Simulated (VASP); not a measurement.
Set up this calculation in VASP 6.6.1, as the native input.

* Task: single point
* Functional: LDA
* Potentials or basis: VASP PAW LDA potentials, release 64 (Mg_sv, O)
* Cutoff: 600 eV
* k mesh: 12 × 12 × 6
* Occupations: gaussian, width 0.05 eV
* Spin: no spin polarisation
* Dipole correction: no
* Further INCAR settings: ALGO = Normal; EDIFF = 1e-06; NBANDS = 24

The structure of MgO lies in POSCAR:

```
MgO
1.0
    3.5341423990      0.0000000000      0.0000000000
   -1.7670711995      3.0606570981      0.0000000000
    0.0000000000      0.0000000000      4.0658705033
Mg O
2 2
Direct
    0.6666666667      0.3333333333      0.7500000000
    0.3333333333      0.6666666667      0.2500000000
    0.6666666667      0.3333333333      0.2500000000
    0.3333333333      0.6666666667      0.7500000000
```

This cell differs from its parent crystal: ratio of the length along z to the lengths across it x 0.96, volume and fractional coordinates fixed.

These files were run (other wordings do the same):

INCAR

```
SYSTEM = MgO
PREC = Accurate
ENCUT = 600
EDIFF = 1E-6
ISMEAR = 0
SIGMA = 0.05
LREAL = .FALSE.
LASPH = .TRUE.
NELM = 120
ALGO = Normal
ISIF = 2
LWAVE = .FALSE.
LCHARG = .FALSE.
GGA = CA
NBANDS = 24
GGA_COMPAT = .FALSE.
```

KPOINTS

```
Automatic mesh
0
G
  12 12 6
  0 0 0
```

Potentials or basis: VASP PAW LDA potentials, release 64 (Mg_sv, O).

The run is started by

```console
$ cat potpaw_LDA.64/Mg_sv/POTCAR potpaw_LDA.64/O/POTCAR > POTCAR
$ mpirun -np 1 vasp_std > vasp.out
```

It gave:

| Quantity | Value |
| --- | --- |
| Pressure | -3.0 GPa |
| Band gap on the k mesh | 3.39 eV, direct |

Caveat: the cutoff is under 1.25 times the usual one of these potentials, so pressure, stress and relaxed cells hold a basis-set (Pulay) error.

Wall time 31 s on 1 thread of Intel(R) Xeon(R) 6975P-C (Granite Rapids) (shared host), peak memory 0.19 GiB.

Follow-up:

There is a fault in the input of the VASP run above. ENCUT = 600 eV leaves little margin over the default cutoff (ENMAX) of the Mg_sv potential. An incomplete basis shows most in the stress, where it acts as a false pressure (Pulay stress), and so also in a relaxed cell. The usual choice for stresses is about 1.3 times the largest ENMAX.

So the calculation was run again with this line in the INCAR, and nothing else changed:

```
ENCUT = 650
```

|  | first run | second run |
| --- | --- | --- |
| pressure (GPa) | -2.96 | -3.29 |
| gap on the k mesh (eV) | 3.39 | 3.39 |

With the change the pressure falls by 0.33 GPa. As far as this setting goes, the second run's values are the better ones. The other settings and the input cell are as before, and weren't tested.

Both runs used VASP 6.6.1, the later one in a build with local bug fixes that don't change this comparison. The second took 36 s on one core of an Intel Xeon 6975P-C, on a shared host.
